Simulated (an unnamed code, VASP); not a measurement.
## Two plane-wave programs on SiWSN2

Contents of INCAR:

```
PREC = Accurate
ENCUT = 600
EDIFF = 1E-6
ISMEAR = 0
SIGMA = 0.1
LREAL = False
LASPH = True
NELM = 100
ALGO = Normal
ISIF = 3
LWAVE = False
LCHARG = False
GGA = PE
IBRION = 2
NSW = 90
EDIFFG = -0.04
```

File KPOINTS:

```
Automatic mesh
0
Gamma
  4 4 4
```

File POSCAR:

```
SiWSN2
1.0
    3.9753013800      0.0000000000      0.0000000000
    0.0000000000      3.9753013800      0.0000000000
    0.0000000000      0.0000000000      3.9753013800
Si W S N
1 1 1 2
Direct
    0.0000000000      0.0000000000      0.0000000000
    0.5000000000      0.5000000000      0.5000000000
    0.0000000000      0.0000000000      0.5000000000
    0.5000000000      0.0000000000      0.0000000000
    0.0000000000      0.5000000000      0.0000000000
```

Input for the unnamed code:

```yaml
crystal:
  lattice:
    - [3.97530138, 0.0, 0.0]
    - [0.0, 3.97530138, 0.0]
    - [0.0, 0.0, 3.97530138]
  atoms:
    - { symbol: Si, position: [0.0, 0.0, 0.0] }
    - { symbol: W, position: [0.5, 0.5, 0.5] }
    - { symbol: S, position: [0.0, 0.0, 0.5] }
    - { symbol: "N", position: [0.5, 0.0, 0.0] }
    - { symbol: "N", position: [0.0, 0.5, 0.0] }
basis:
  ecutwfc: 420
kpoints:
  mp_grid: { grid: [4, 4, 4] }
hamiltonian:
  xc: pbe
scf:
  occupations: { method: gaussian, width: 0.1 }
  lower_state_search: "off"
output:
  forces: true
  stress: true
  eigenvalues: true
relax:
  adjacent_minimum: "off"
  f_tol: 0.04
  max_steps: 70
  cell: { stress_tol: 0.4 }
```

Alike in both runs: task relaxation of cell and atoms; functional PBE; k mesh 4 × 4 × 4; occupations gaussian, width 0.1 eV; no spin polarisation.

```csv
,VASP,unnamed code
version,VASP 6.6.1,unnamed code
potentials or method,"VASP PAW PBE potentials, release 64 (Si, W_sv, S, N)","scalar-relativistic, plane waves, PAW"
plane-wave cutoff (eV),600,420
valence electrons in the cell,34,34
```

```tsv
	VASP	unnamed code	unnamed code less VASP
gap on the k mesh at the Fermi level, each at its own relaxed structure (eV)	none	none	-
relaxed volume (Å³/atom)	11.40	11.41	+0.010
relaxed cell length with the largest relative difference (Å)	4.402	4.406	+0.0042
energy change over the relaxation (meV/atom)	-391	-392	-1.1
```

A gap of «none» marks a metal or a gap that the smearing closes.

Caveats: the k mesh is coarse (spacing up to 0.40 Å⁻¹), so the values aren't converged; the bands computed are all filled at some k points, so no gap is given. Spin-orbit coupling is left out, which matters for the levels of W.

How long it took:

|  | unnamed code | VASP |
| --- | --- | --- |
| wall time | 20 s | not given |
| run on | 1 thread | 1 core |
| processor | Intel Xeon Platinum 8488C (Sapphire Rapids) | AMD EPYC 9R45 (Zen 5) |
| launch command | `dft run input.yaml --threads 1 --pin off --max-ram 2048MiB --backend cpu --events-out ev --progress --plain --runs-dir out` | `mpirun -np 1 vasp_std > vasp.out` |

Each time is that of a single run on a host shared with other jobs, which can slow it. The unnamed code's time covers its whole relaxation, of 8 steps. The unnamed code was a development build.

Refining the calculation:

There is a warning in the output of the VASP run above:

```
Your highest band is occupied at some k-points! Unless you are
performing a calculation for an insulator or semiconductor, without
unoccupied bands, you have included TOO FEW BANDS!! Please increase
the parameter NBANDS in file INCAR to ensure that the highest band
is unoccupied at all k-points. It is always recommended to include
a few unoccupied bands to accelerate the convergence of
molecular-dynamics runs (even for insulators or semiconductors),
since the presence of unoccupied bands improves wavefunction
prediction and helps to suppress 'band-crossings'.
```

With 21 bands the highest one wasn't always empty. A run without an empty band can't tell whether further states should be occupied, and if they should, its results are off.

The run was repeated with this line in the INCAR, all else as before:

```
NBANDS = 30
```

The warning no longer appears.

|  | first run | second run |
| --- | --- | --- |
| relaxed volume per atom (Å³) | 11.40 | 11.40 |
| relaxed length of the third cell vector (Å) | 4.402 | 4.403 |

Here the values hardly move, which could only be known by checking.

Both runs used VASP 6.6.1, the later one in a build with local bug fixes.
